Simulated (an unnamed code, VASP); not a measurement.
# MgGaPSe: VASP beside the unnamed code, part 3 of 3

One calculation is typed for both programs; each brings its own data sets and cutoff. How far apart do they land? The cell is invented: As first built, before any earlier steps moved the atoms (in the runner's words): it takes the ZnGaPS structure with some of its atoms replaced by other elements, volume scaled by an estimate. It may not be a known or stable phase. The cell is taken from a series of runs on this material, whose earlier steps may have relaxed, scaled, displaced or heated it; both programs get it as it stands.

VASP 6.6.1 and the unnamed code.

So far, gap on the k-mesh: step 4 (side by side) 1.54.

## Step 6: VASP: dielectric response, PBEsol with D3(BJ)

Level of this step: PBEsol with D3(BJ); plane waves and PAW (Se, Ga_h, P_h, Mg); invented cell (VASP).

The response to a field tests empty states and converges slowly with the mesh.

Input file INCAR:

```
SYSTEM = MgGaPSe
PREC = Accurate
ENCUT = 650
EDIFF = 1E-08
NELM = 100
ISMEAR = 0
SIGMA = 0.01
LREAL = .FALSE.
ALGO = Normal
GGA = PS
IVDW = 12
NBANDS = 19
LORBIT = 11
LWAVE = .FALSE.
LCHARG = .FALSE.
KPAR = 2
ISIF = 2
LEPSILON = .TRUE.
```

Input file POSCAR:

```
MgGaPSe
1.0
    3.3957904926     -1.9605671365      0.0002746655
    3.3957904926      1.9605671365      0.0002746655
   -2.2613127420      0.0000000000      6.6937267810
Se Ga P Mg
1 1 1 1
Direct
    0.6164393817      0.6164393817      0.8592685506
    0.4952956285      0.4952956285      0.4928603086
    0.1278096726      0.1278096726      0.3902155306
    0.0021781652      0.0021781652      0.0167696102
```

Input file KPOINTS:

```
Automatic mesh
0
Gamma
8 8 4
0 0 0
```

PAW data sets: Se, Ga_h, P_h and Mg (PBE family, release 64).

Command:

```console
> mpirun -np 2 vasp_std
```

Numbers of over 12 decimals in the logs are rounded to 6 here.

What it wrote:

```text
[banner, memory and clock lines left out]
running    2 mpi-ranks, on    1 nodes
[...]
[... a notice as in an earlier step ...]

 LDA part: xc-table for (Slater+PW92), standard interpolation
 POSCAR, INCAR and KPOINTS ok, starting setup
[...]
entering main loop
       N       E                     dE             d eps       ncg     rms          rms(c)
DAV:   1     0.181605530790E+03    0.18161E+03   -0.13824E+04  2972   0.158E+03
DAV:   2    -0.239430978838E+01   -0.18400E+03   -0.17809E+03  3118   0.337E+02
DAV:   3    -0.177210040747E+02   -0.15327E+02   -0.15143E+02  3868   0.103E+02
DAV:   4    -0.181269361610E+02   -0.40593E+00   -0.40554E+00  3666   0.184E+01
[...]
DAV:  13    -0.174671441887E+02   -0.40063E-06   -0.90781E-07  3355   0.655E-03    0.189E-03
DAV:  14    -0.174671442675E+02   -0.78839E-07   -0.23306E-07  3787   0.360E-03    0.589E-04
DAV:  15    -0.174671442730E+02   -0.54579E-08   -0.35128E-08  3054   0.122E-03
   1 F= -.18578175E+02 E0= -.18578175E+02  d E =-.218403E-15
[...]
RMM:  16    -0.202409774299E+01    0.62958E-07   -0.22642E-07  5292   0.172E-04    0.124E-05
RMM:  17    -0.202409746803E+01    0.27496E-06   -0.14774E-07  3846   0.136E-04    0.500E-06
 change of polarisation eV/A/(eV/A) component  2 :     0.000     3.757    -0.000
 dielectric tensor                  component  2 :     0.000     8.628    -0.000
 Linear response to external field, progress :
  Direction:   3
       N       E                     dE             d eps       ncg     rms          rms(c)
RMM:   1    -0.168202884531E+01   -0.16820E+01   -0.65499E+00  5742   0.511E+00
RMM:   2    -0.174162200833E+01   -0.59593E-01   -0.41772E-02  5382   0.131E+00    0.190E+00
RMM:   3    -0.159801797215E+01    0.14360E+00   -0.13419E-01  5007   0.165E+00    0.991E-01
RMM:   4    -0.163386797390E+01   -0.35850E-01   -0.18202E-01  5301   0.174E+00    0.315E-01
[...]
RMM:  19    -0.166944201310E+01   -0.23717E-06   -0.23734E-07  2085   0.984E-05    0.374E-05
RMM:  20    -0.166944212735E+01   -0.11424E-06   -0.34770E-07  1878   0.971E-05    0.158E-05
RMM:  21    -0.166944218826E+01   -0.60912E-07   -0.33165E-07  1709   0.958E-05    0.431E-06
 change of polarisation eV/A/(eV/A) component  3 :    -0.010     0.120     3.068
 dielectric tensor                  component  3 :    -0.020     0.245     7.228
 Born effective charges drift removed
```

Parts of OUTCAR (step 6):

```text
  Total       0.05678     0.05342     0.03848     0.00000     0.00000     0.00113
  in kB       1.02071     0.96028     0.69175     0.00000     0.00000     0.02029
  external pressure =        0.89 kB  Pullay stress =        0.00 kB

 POSITION                                       TOTAL-FORCE (eV/Angst)
 -----------------------------------------------------------------------------------
      2.24352      0.00000      5.75205         0.001090      0.000000      0.004525
      2.24933      0.00000      3.29934         0.001104      0.000000      0.003686
     -0.01437      0.00000      2.61207        -0.004138      0.000000     -0.016585
     -0.02313      0.00000      0.11225         0.001944      0.000000      0.008374
 -----------------------------------------------------------------------------------
    total drift:                                0.001036      0.000000      0.000786

 Edisp (eV)   -1.11103

 Edisp (eV)   -1.11103

 MACROSCOPIC STATIC DIELECTRIC TENSOR (including local field effects in DFT)
 ------------------------------------------------------
           8.624475     0.000000    -0.019533
           0.000000     8.627526     0.000000
          -0.019816     0.000000     7.227727
 ------------------------------------------------------

[... 2 further parts left out ...]
```

Energies printed during the response cycles are not total energies of the cell. The dielectric response converges more slowly with the mesh than energies do, so tensor and charges may still move on a finer one.

## Step 7: unnamed code: dielectric response, PBEsol with D3(BJ)

The same cell, functional and mesh now go to the unnamed code, which takes its cutoff from its data sets.

The cell is taken from a series of runs on this material, whose earlier steps may have relaxed, scaled, displaced or heated it; both programs get it as it stands.

Input file input.yaml:

```yaml
crystal:
  lattice:
    - [3.3957904926, -1.9605671365, 0.0002746655]
    - [3.3957904926, 1.9605671365, 0.0002746655]
    - [-2.261312742, 0.0, 6.693726781]
  atoms:
    - { symbol: Se, position: [0.6164393817, 0.6164393817, 0.8592685506] }
    - { symbol: Ga, position: [0.4952956285, 0.4952956285, 0.4928603086] }
    - { symbol: P, position: [0.1278096726, 0.1278096726, 0.3902155306] }
    - { symbol: Mg, position: [0.0021781652, 0.0021781652, 0.0167696102] }
hamiltonian:
  xc: pbesol
  pseudopotentials: { kind: paw }
  dispersion: d3bj
kpoints:
  mp_grid: { grid: [8, 8, 4] }
scf:
  occupations: { method: fixed }
dielectric:
  method: response
```

Command:

```console
> dft run input.yaml --threads 2 --pin off --max-ram 4608MiB --backend cpu --events-out ev --progress --plain --runs-dir out
```

What it wrote:

```text
[...]
Crystal: 4 atoms, lattice volume = 89.132 Å³
Basis set: ecut = 420 eV, 1745 PW (Γ), exchange–correlation on 54×54×96 points (8 copies of the dense FFT grid, shifted against one another)
Bands: 27, of which v1, the nominal top of the filled ones, is band 22 counted from 1 (21 counted from 0)
Symmetry: 2 space group operations
k-points: 132 of 256 (irreducible under 1 space group operation, time reversal used)
[...]
0.00000    2.40666    0.00000
[...]
site 2:
[...]
0.00018   -0.00000   -1.67241
    site 3:
         1.70201    0.00000   -0.00044
         0.00000    1.70302    0.00000
         0.00003    0.00000    2.20061
  Z* charge neutrality: 4.963e-3 e pre-enforcement
  solved inside a basis spanned on kpoints, on 10×10×6 k-points transformed towards the longest dipole: ε∞ is read to err by 3.3e-2, Z* by 2.3e-2 e (field_mesh: kpoints solves on kpoints); Z* is corrected for what the basis lacks
[key lines of the parts left out:]
SCF converged after 10 iterations
Free energy (F): -11823.399520 eV
Fermi energy:    5.992273 eV
```

The job ended after 5 min (2 threads of Arm Neoverse N1, shared host; peak memory 1.6 GiB).

## Step 8: Side by side

What differs besides the data sets and the points named for the pairs above, as far as they apply: fixed occupations in the unnamed code, narrow Gaussian smearing in VASP; VASP's response is taken on the typed mesh, the unnamed code refines its own for the field response alone; the data sets hold 44 valence electrons in the unnamed code (default PAW (the set named soft_2) files) and 26 in VASP; the cutoff is 420 eV in the unnamed code and 650 eV in VASP; VASP leaves aspherical gradient terms in its spheres out (LASPH is not set), the unnamed code keeps them. Total energies have different zeros and are not compared.

Compared:

```tsv
quantity	unnamed code	VASP	difference
ε∞ xx	8.01	8.62	-7.13 %
ε∞ yy	8.04	8.63	-6.86 %
ε∞ zz	7.15	7.23	-1.14 %
Born charge of Se1 (mean of the diagonal) (e)	-1.99	-1.97	-0.02
Born charge of Ga2 (mean of the diagonal) (e)	2.31	2.34	-0.02
Born charge of P3 (mean of the diagonal) (e)	-2.19	-2.25	+0.06
Born charge of Mg4 (mean of the diagonal) (e)	1.87	1.89	-0.02
```

## Step 9: Results

```
difference in Vzz at Ga2 (electric field gradients, PBEsol with D3(BJ)) : 4.7 V/Å²
difference in ε∞ xx (dielectric response, PBEsol with D3(BJ))           : -7.1 %
```

**Reading.** The difference in ε∞ xx is -7.1 % (dielectric response, PBEsol with D3(BJ)), beyond the 5 % picked in this series as the mark of a large difference. VASP's data sets differ among the pairs, so a change from pair to pair isn't the functional's or the coupling's alone. Electric field gradients, PBEsol with D3(BJ), VASP with the data sets Se, Ga_h, P_h and Mg and a cutoff of 650 eV: r.m.s. force difference goes from 3.3 to 4.9 meV/Å; the difference in pressure goes from 0.17 to -0.0026 GPa; the difference in gap on the k mesh goes from -0.0017 to -0.0012 eV; the difference in Vzz at Se1 goes from 3.0 to 4.8 V/Å²; the difference in Vzz at P3 goes from -0.68 to -1.4 V/Å². What causes the difference of the dielectric response, PBEsol with D3(BJ) pair stays open here. Such differences can come from data sets, numerical settings and the points named under the comparisons, not from the functional's error against experiment.

## Rerun: too coarse a k mesh for the dielectric tensor

The dielectric tensor of VASP's dielectric run in step 6 comes from a 8×8×4 mesh. It converges far more slowly with the k mesh than the energy does, because the transitions with the least energy weigh most and often lie in a small part of the zone. VASP doesn't warn of that, so only denser meshes can show it.

The rerun has a denser mesh. Changes to INCAR:

```diff
-KPAR = 2
+KPAR = 1
```

KPOINTS:

```
Automatic mesh
0
Gamma
16 16 8
0 0 0
```

VASP rounds the bands to 32 for these ranks. The runs of the test:

| run | k mesh | ε∞ xx | ε∞ yy | ε∞ zz |
| --- | --- | --- | --- | --- |
| first run | 8×8×4 | 8.624 | 8.628 | 7.228 |
| the same again | 8×8×4 | 8.624 | 8.628 | 7.228 |
| test | 12×12×6 | 8.099 | 8.103 | 7.128 |
| rerun | 16×16×8 | 8.021 | 8.024 | 7.117 |

The last step of the series changes these results by at most 0.079 in ε∞, which is about how well the rerun is converged in this setting. The first run was on 2 MPI ranks of Intel Xeon Platinum 8259CL at 2.50GHz (Skylake/Cascade Lake), shared host. The new runs used another build of VASP 6.6.1, on 16 MPI ranks of AMD EPYC (Zen 3) in a virtual machine, shared host.

ε∞ xx goes from 8.624 to 8.021 (-7.0 %) and ε∞ yy goes from 8.628 to 8.024 (-7.0 %). These values supersede the first ones. Other numbers and conclusions above still rest on the first settings, and may be off too.

Beside the unnamed code, whose run is unchanged and keeps its own mesh (differences are the unnamed code less VASP):

| quantity | unnamed code | VASP, first | VASP, rerun | difference, first | difference, rerun |
| --- | --- | --- | --- | --- | --- |
| ε∞ xx | 8.009 | 8.624 | 8.021 | -0.615 | -0.012 |
| ε∞ yy | 8.035 | 8.628 | 8.024 | -0.592 | +0.011 |
| ε∞ zz | 7.145 | 7.228 | 7.117 | -0.082 | +0.029 |
| mean Born charge of the first Se (e) | -1.992 | -1.974 | -1.992 | -0.018 | +0.001 |
| mean Born charge of the first Ga (e) | 2.315 | 2.336 | 2.315 | -0.022 | 0.000 |
| mean Born charge of the first P (e) | -2.192 | -2.254 | -2.196 | +0.063 | +0.004 |
| mean Born charge of the first Mg (e) | 1.869 | 1.892 | 1.873 | -0.024 | -0.005 |

The rerun lies closer to the unnamed code in every row, so VASP's set-up was at least part of the first difference there.

[Lines on the potential files, build, host, timing and source positions are cut from VASP's logs without a mark.]

[Logs are printed without paths, hosts, clocks, repeated set-up lines and the standing remarks that a program may print on its own settings, such as how far it seeks lower states.]

[Hosts, paths, dates, database ids (printed as entryN), source tags and the programs' standing remarks are cut or masked in the printed files.]
